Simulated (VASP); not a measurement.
# Gap of BiBrO, level by level, part 6 of 6

Aim: the band gap of BiBrO at many levels of theory on one cell, with the cost of each. LASPH is on for some levels and off for others; the table marks which. The start is a cell from a database of measured crystal structures.

VASP 6.6.1, plane waves and PAW; the level of theory is named at each step.

So far, least gap on mesh and path (eV): step 2 (bands, level LDA, k 4×4×2) 2.02; step 9 (bands, level HSE06, k 4×4×2) 3.06; step 10 (bands, level HSEsol, k 4×4×2) 2.97; step 11 (bands, level PBE0, k 4×4×2) 3.72; step 12 (bands, level PBEsol + SOC) 1.82.

The database entry behind the starting cell differs from later determinations by our own check (0.1 to 0.3 % short, probably kX units), so it need not match the best structure at ambient conditions.

## Step 13: Bands with TB-mBJ + SOC

This step: TB-mBJ, spin-orbit coupling; plane waves and PAW (Bi_d, Br, O) (VASP 6.6.1).

File INCAR:

```
SYSTEM = BiBrO
PREC = Accurate
ENCUT = 520
EDIFF = 1E-06
NELM = 150
ISMEAR = 0
SIGMA = 0.02
LREAL = .FALSE.
ALGO = Normal
METAGGA = MBJ
LASPH = .TRUE.
LNONCOLLINEAR = .TRUE.
MAGMOM = 0 0 0 0 0 0 0 0 0 0 0 0 0 0 0 0 0 0
NBANDS = 68
GGA_COMPAT = .FALSE.
LSORBIT = .TRUE.
LORBIT = 11
LWAVE = .FALSE.
LCHARG = .FALSE.
KPAR = 4
NCORE = 2
```

File POSCAR:

```
BiBrO
1.0
    3.9160000000      0.0000000000      0.0000000000
    0.0000000000      3.9160000000      0.0000000000
    0.0000000000      0.0000000000      8.0770000000
Bi Br O
2 2 2
Direct
    0.0000000000      0.5000000000      0.1540000000
    0.5000000000      0.0000000000      0.8460000000
    0.0000000000      0.5000000000      0.6530000000
    0.5000000000      0.0000000000      0.3470000000
    0.0000000000      0.0000000000      0.0000000000
    0.5000000000      0.5000000000      0.0000000000
```

File KPOINTS:

```
Automatic mesh
0
Gamma
4 4 2
0 0 0
```

File KPOINTS_OPT:

```
Line mode
16
Line-mode
Reciprocal
  0.00000000   0.00000000   0.00000000 GAMMA
  0.00000000   0.50000000   0.00000000 X

  0.00000000   0.50000000   0.00000000 X
  0.50000000   0.50000000   0.00000000 M

  0.50000000   0.50000000   0.00000000 M
  0.00000000   0.00000000   0.00000000 GAMMA

  0.00000000   0.00000000   0.00000000 GAMMA
  0.00000000   0.00000000   0.50000000 Z

  0.00000000   0.00000000   0.50000000 Z
  0.00000000   0.50000000   0.50000000 R

  0.00000000   0.50000000   0.50000000 R
  0.50000000   0.50000000   0.50000000 A

  0.50000000   0.50000000   0.50000000 A
  0.00000000   0.00000000   0.50000000 Z

  0.00000000   0.50000000   0.00000000 X
  0.00000000   0.50000000   0.50000000 R

  0.50000000   0.50000000   0.00000000 M
  0.50000000   0.50000000   0.50000000 A
```

PAW data sets: Bi_d, Br and O (PBE family, release 64).

Command:

```console
$ mpirun -np 8 vasp_ncl
```

Numbers of over 12 decimals in the logs are rounded to 6 here.

Output:

```text
[... set-up lines as in an earlier step ...]
 entering main loop
       N       E                     dE             d eps       ncg     rms          rms(c)
DAV:   1     0.340156471523E+04    0.34016E+04   -0.26344E+04  1632   0.183E+03
DAV:   2     0.278804495122E+04   -0.61352E+03   -0.59170E+03  1696   0.503E+02
DAV:   3     0.266638523484E+04   -0.12166E+03   -0.11474E+03  1924   0.226E+02
DAV:   4     0.265656397875E+04   -0.98213E+01   -0.95280E+01  1952   0.629E+01
[...]
DAV:   8     0.265803547808E+04    0.32368E+00   -0.46270E+00  1748   0.123E+01    0.144E+01
DAV:   9     0.265903628637E+04    0.10008E+01   -0.20250E+00  1920   0.947E+00    0.167E+01
DAV:  10     0.266168815085E+04    0.26519E+01   -0.30651E+00  1936   0.111E+01    0.255E+01
[... 130 further cycles ...]
DAV: 141     0.283983533862E+04   -0.15136E+01   -0.10802E+02  2332   0.157E+02    0.927E+01
DAV: 142     0.283635504121E+04   -0.34803E+01   -0.65143E+01  2196   0.107E+02    0.102E+02
DAV: 143     0.281225058868E+04   -0.24104E+02   -0.10768E+02  2256   0.217E+02    0.112E+02
DAV: 144     0.281628291745E+04    0.40323E+01   -0.63206E+01  1944   0.103E+02    0.111E+02
[...]
DAV: 148     0.279888241863E+04   -0.29966E+02   -0.24141E+02  2216   0.249E+02    0.683E+01
DAV: 149     0.191210925848E+02   -0.27798E+04   -0.21804E+04  2508   0.249E+03    0.442E+03
DAV: 150     0.296407816871E+04    0.29450E+04   -0.12489E+04  2260   0.788E+02
 [... a notice as in an earlier step ...]

   1 F= 0.29640782E+04 E0= 0.29640788E+04  d E =-.127005E-02  mag=    -0.0000     0.0000     0.0000
 Start KPOINTS_OPT (optional k-point list driver)
k-point batch [1-12\144]
       N       E                     dE             ncg
DAV:   1     0.136887774556E+05    0.93813E+04     2440
DAV:   2     0.503627735238E+04   -0.86525E+04     2428
DAV:   3     0.295652541983E+04   -0.20798E+04     2864
DAV:   4     0.268679173611E+04   -0.26973E+03     2864
[...]
DAV:  28     0.263753436486E+04   -0.25508E-05     1536
DAV:  29     0.263753436332E+04   -0.15366E-05     1528
DAV:  30     0.263753436246E+04   -0.85685E-06     1456
[...]
k-point batch [133-144\144]
       N       E                     dE             ncg
DAV:   1     0.132524904450E+05   -0.10506E+05     2448
DAV:   2     0.483661550316E+04   -0.84159E+04     2444
DAV:   3     0.284863268951E+04   -0.19880E+04     2760
DAV:   4     0.257376395111E+04   -0.27487E+03     2920
[...]
DAV:  28     0.252585576324E+04   -0.20328E-05     1536
DAV:  29     0.252585576211E+04   -0.11315E-05     1488
DAV:  30     0.252585576162E+04   -0.48341E-06     1328
```

Wall time 22 min (8 MPI ranks of Intel Xeon Platinum 8259CL at 2.50GHz (Skylake/Cascade Lake), shared host); peak memory 3.5 GiB.

Parts of OUTCAR (step 13):

```text
 k-point     1 :       0.0000    0.0000    0.0000
  band No.  band energies     occupation
    ...
     50      18.4347      1.00000
     51      19.5914      1.00000
     52      19.7355      1.00000
     53      20.3319      1.00000
     54      23.2391      1.00000
     55      23.4957      0.00000
     56      23.5566      0.00000
     57      24.3337      0.00000
     58      24.8956      0.00000
     59      25.2495      0.00000
    ...

  Total      433.2511782    433.2511782    365.1508062      0.0000000      0.0000000      0.0000000
  in kB     5604.2162584   5604.2162584   4723.3202989      0.0000000      0.0000000      0.0000000
  external PRESSURE =    5310.5842719 kB  Pullay stress =       0.0000000 kB

 POSITION                                       TOTAL-FORCE (eV/Angst)
 -----------------------------------------------------------------------------------
      0.00000      1.95800      1.24386        -0.000000     -0.000000     10.082539
      1.95800      0.00000      6.83314        -0.000000     -0.000000    -10.082539
      0.00000      1.95800      5.27428         0.000000     -0.000000     59.224295
      1.95800      0.00000      2.80272         0.000000      0.000000    -59.224295
      0.00000      0.00000      0.00000         0.000000     -0.000000      0.000000
      1.95800      1.95800      0.00000         0.000000     -0.000000      0.000000
 -----------------------------------------------------------------------------------
    total drift:                                0.000000      0.000000      0.000000

  FREE ENERGIE OF THE ION-ELECTRON SYSTEM (eV)
  ---------------------------------------------------
  free  energy   TOTEN  =      2964.0781687064 eV

  energy  without entropy=     2964.0794387537  energy(sigma->0) =     2964.07880373

 Spin-Orbit-Coupling matrix elements
 Ion:    1  E_soc:     -1.5040415
 Ion:    2  E_soc:     -1.5040415
 Ion:    3  E_soc:      0.0067945
 Ion:    4  E_soc:      0.0067945
 Ion:    5  E_soc:      0.0002419
 Ion:    6  E_soc:      0.0002419

 magnetization (x)
# of ion       s       p       d       tot
------------------------------------------
    1       -0.000   0.000  -0.000  -0.000
    2       -0.000   0.000   0.000  -0.000
    3       -0.000   0.000   0.000  -0.000
    4       -0.000   0.000   0.000  -0.000
    5        0.000   0.000   0.000   0.000
    6        0.000   0.000   0.000   0.000
--------------------------------------------------
tot         -0.000   0.000  -0.000  -0.000

 magnetization (y)
# of ion       s       p       d       tot
------------------------------------------
    1        0.000   0.000   0.000   0.000
    2        0.000   0.000   0.000   0.000
    3        0.000   0.000   0.000   0.000
    4        0.000   0.000   0.000   0.000
    5       -0.000   0.000   0.000  -0.000
    6        0.000   0.000   0.000   0.000
--------------------------------------------------
tot          0.000   0.000   0.000   0.000

 magnetization (z)
# of ion       s       p       d       tot
------------------------------------------
    1        0.000   0.000  -0.000   0.000
    2        0.000   0.000  -0.000  -0.000
    3       -0.000  -0.000   0.000  -0.000
    4       -0.000   0.000   0.000   0.000
    5        0.000  -0.000   0.000  -0.000
    6        0.000  -0.000   0.000  -0.000
--------------------------------------------------
tot          0.000  -0.000  -0.000   0.000

[... 9 parts as in an earlier step ...]

[... 10 further parts left out ...]
[key lines of the parts left out:]
E-fermi :  23.4076
```

The electronic loop ended without reaching EDIFF, so its numbers are not used.

## Step 14: The ladder as a table

This step: ladder of functionals on one cell; plane waves and PAW (VASP 6.6.1).

Derived from the runs above.

A gap of 0 means none; cost is the wall time of each run, as given at its step, times its ranks, without the set-up around it; LASPH differs between rows, which moves results and costs too. Results by level, by row:

| level | gap (eV) | least direct gap (eV) | pressure (GPa) | cost (core minutes) | LASPH |
| --- | --- | --- | --- | --- | --- |
| LDA | 2.02 | 2.202 | -2.17 | 9.07 | off |
| PBEsol | 2.063 | 2.263 | 0.1 | 8.67 | off |
| r2SCAN | 2.539 | 2.754 | 1.77 | 24 | on |
| AM05 | 2.126 | 2.322 | 0.7 | 8.67 | off |
| LAK | 2.821 | 3.035 | 5.71 | 25.2 | on |
| HSE06 | 3.062 | 3.31 | - | 168 | on |
| HSEsol | 2.966 | 3.204 | - | 157 | on |
| PBE0 | 3.724 | 3.976 | - | 139 | on |
| PBEsol + SOC | 1.823 | 1.973 | 0.4 | 27.7 | on |

## Step 15: What came out

```yaml
gap_lda: 2.02 eV
gap_pbesol: 2.06 eV
gap_r2scan: 2.54 eV
gap_am05: 2.13 eV
gap_lak: 2.82 eV
gap_hse06: 3.06 eV
gap_hsesol: 2.97 eV
gap_pbe0: 3.72 eV
gap_pbesol_soc: 1.82 eV
```

For BiBrO, without spin-orbit coupling, the functional decides between a gap of 2.02 eV (LDA) and 3.72 eV (PBE0), while across these levels the cost spans a factor of 19. HSE06 moves the gap by +1.00 eV from PBEsol, at about 19 times the core time, though on fewer points of the path. PBE0 and HSE06 hold the same share of exact exchange; keeping its long-range part moves the gap by +0.66 eV, a figure that converges slowly with the mesh. Spin-orbit coupling changes the PBEsol gap by -0.24 eV. Adding the spin-orbit shift of PBEsol (-0.24 eV) to levels run without it gives estimates of 2.82 eV for HSE06, 2.73 eV for HSEsol and 3.48 eV for PBE0; the shift need not carry over unchanged. All levels use one geometry and one mesh, kept coarse to afford the hybrids, so no gap here is fully converged. Costs come from a shared host, and the hybrids use PRECFOCK = Fast. Not obtained: TB-mBJ, because the run did not converge. Not obtained: TB-mBJ + SOC, because the run did not converge. These are single-particle gaps of a static lattice, without excitons or temperature. LASPH is on for some levels and off for others, so differences between them are not the functional's alone. The spin-orbit shifts include the switch to LASPH.

## Mending the failed run

The band run in step 13 didn't reach self-consistency in the 150 steps that NELM allowed. Late in its longest cycle it stood at:

```text
DAV: 148     0.279888241863E+04   -0.29966E+02   -0.24141E+02  2216   0.249E+02    0.683E+01
DAV: 149     0.191210925848E+02   -0.27798E+04   -0.21804E+04  2508   0.249E+03    0.442E+03
DAV: 150     0.296407816871E+04    0.29450E+04   -0.12489E+04  2260   0.788E+02
```

VASP says so:

```text
 -----------------------------------------------------------------------------
|                                                                             |
|           W    W    AA    RRRRR   N    N  II  N    N   GGGG   !!!           |
|           W    W   A  A   R    R  NN   N  II  NN   N  G    G  !!!           |
|           W    W  A    A  R    R  N N  N  II  N N  N  G       !!!           |
|           W WW W  AAAAAA  RRRRR   N  N N  II  N  N N  G  GGG   !            |
|           WW  WW  A    A  R   R   N   NN  II  N   NN  G    G                |
|           W    W  A    A  R    R  N    N  II  N    N   GGGG   !!!           |
|                                                                             |
|     The electronic self-consistency was not achieved in the given           |
|     number of steps (NELM). The forces and other quantities evaluated       |
|     might not be reliable so examine the results carefully. If you find     |
|     spurious results, we suggest increasing NELM, if you were close to      |
|     convergence or switching to a different ALGO or adjusting the           |
|     density mixing parameters otherwise.                                    |
|                                                                             |
 -----------------------------------------------------------------------------
```

The new tries, beside the failed run:

| run | outcome | wall time |
| --- | --- | --- |
| first run | not converged after 150 cycles | 22 min |
| the same settings | not converged after 150 cycles | 14 min |
| gentler mixing of the density and more electronic steps | stopped with an error | 7.5 min |
| the data sets Bi_d_GW + Br_GW + O_GW at 520 eV and more electronic steps | not converged after 300 cycles | 26 min |
| the data sets Bi_sv_GW + Br_sv_GW + O_GW at 520 eV and more electronic steps | converged after 86 cycles | 32 min |

The first run was on 8 MPI ranks of Intel Xeon Platinum 8259CL at 2.50GHz (Skylake/Cascade Lake), shared host. The new runs used another build of VASP 6.6.1, on 16 MPI ranks of AMD EPYC (Zen 4) in a virtual machine, shared host. The input that worked differs from the first in these lines:

```diff
-NELM = 150
+NELM = 300
-NBANDS = 68
```

Started by `mpirun -np 16 vasp_ncl`, it ends with:

```text
DAV:  84     0.265240484032E+04    0.19955E-04   -0.96634E-08  1968   0.308E-02    0.502E-05
DAV:  85     0.265240483819E+04   -0.21310E-05   -0.95429E-08  1968   0.313E-02    0.254E-05
DAV:  86     0.265240483844E+04    0.25114E-06   -0.91404E-08  1968   0.295E-02
   1 F= 0.26524048E+04 E0= 0.26524048E+04  d E =0.000000E+00  mag=    -0.0000     0.0000    -0.0000
```

Among its results: gap 2.841 eV. The run that converged has the data sets Bi_sv_GW, Br_sv_GW and O_GW in place of Bi_d, Br and O. Gentler mixing on the first data sets didn't help. The new run's energies have another zero than those of runs on the first data sets. A cycle that is hard to converge can have several self-consistent states close together, and this doesn't show that it found the lowest.

[Lines on the potential files, build, host, timing and source positions are cut from VASP's logs without a mark.]

[Logs are printed without paths, hosts, clocks, repeated set-up lines and the standing remarks that a program may print on its own settings, such as how far it seeks lower states.]

[Hosts, paths, dates, database ids (printed as entryN), source tags and the programs' standing remarks are cut or masked in the printed files.]

[In band tables of VASP the shares of atoms and orbitals are scaled to a sum of 1 inside the atoms' spheres.]
